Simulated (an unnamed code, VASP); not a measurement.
**One calculation of Ir, two programs**

```
Ir
1.0
     2.79895    0.00000    0.00000
    -1.39948    2.42396    0.00000
     0.00000    0.00000    9.02718
Ir
4
Direct
  0.00000 0.00000 0.00000
  0.00000 0.00000 0.50000
  0.33333 0.66667 0.75000
  0.66667 0.33333 0.25000
```

Alike in both runs: task relaxation of cell and atoms; functional r2SCAN; k mesh 9 × 9 × 2; occupations gaussian, width 0.1 eV; no spin polarisation.

```csv
,VASP,unnamed code
version,VASP 6.6.1,unnamed code
potentials or method,"VASP PAW PBE potentials, release 64 (Ir)","scalar-relativistic, plane waves, PAW"
plane-wave cutoff (eV),600,500
valence electrons in the cell,36,68
```

VASP gave:

| Item | Value |
| --- | --- |
| gap on the k mesh at the Fermi level, each at its own relaxed structure (eV) | none |
| relaxed volume (Å³/atom) | 14.33 |
| relaxed cell length with the largest relative difference (Å) | 8.855 |
| energy change over the relaxation (meV/atom) | -70 |

Task: What did the unnamed code give for the same quantities?

Result: gap on the k mesh at the Fermi level, each at its own relaxed structure (eV): none; relaxed volume (Å³/atom): 14.23; relaxed cell length with the largest relative difference (Å): 8.835; energy change over the relaxation (meV/atom): -83.

A gap of «none» marks a metal or a gap that the smearing closes. The two sets of potentials don't hold the same shells in valence.

Caveats: the bands computed are all filled at some k points, so no gap is given; the PAW data sets were made with another functional, which shifts forces and pressure a little (VASP). The runs have no spin-orbit coupling, so splittings on Ir are missing.

A second look at the settings:

There is a warning in the output of the VASP run above:

```
Your highest band is occupied at some k-points! Unless you are
performing a calculation for an insulator or semiconductor, without
unoccupied bands, you have included TOO FEW BANDS!! Please increase
the parameter NBANDS in file INCAR to ensure that the highest band
is unoccupied at all k-points. It is always recommended to include
a few unoccupied bands to accelerate the convergence of
molecular-dynamics runs (even for insulators or semiconductors),
since the presence of unoccupied bands improves wavefunction
prediction and helps to suppress 'band-crossings'.
```

With 22 bands the highest one wasn't always empty. A run without an empty band can't tell whether further states should be occupied, and if they should, its results are off.

The run was repeated with this line in the INCAR, and nothing else changed:

```
NBANDS = 31
```

The warning no longer appears.

|  | first run | second run |
| --- | --- | --- |
| relaxed volume per atom (Å³) | 14.33 | 14.33 |
| relaxed length of the third cell vector (Å) | 8.855 | 8.855 |

Here the values hardly move, which could only be known by checking.

Both runs used VASP 6.6.1, the later one in a build with local bug fixes.
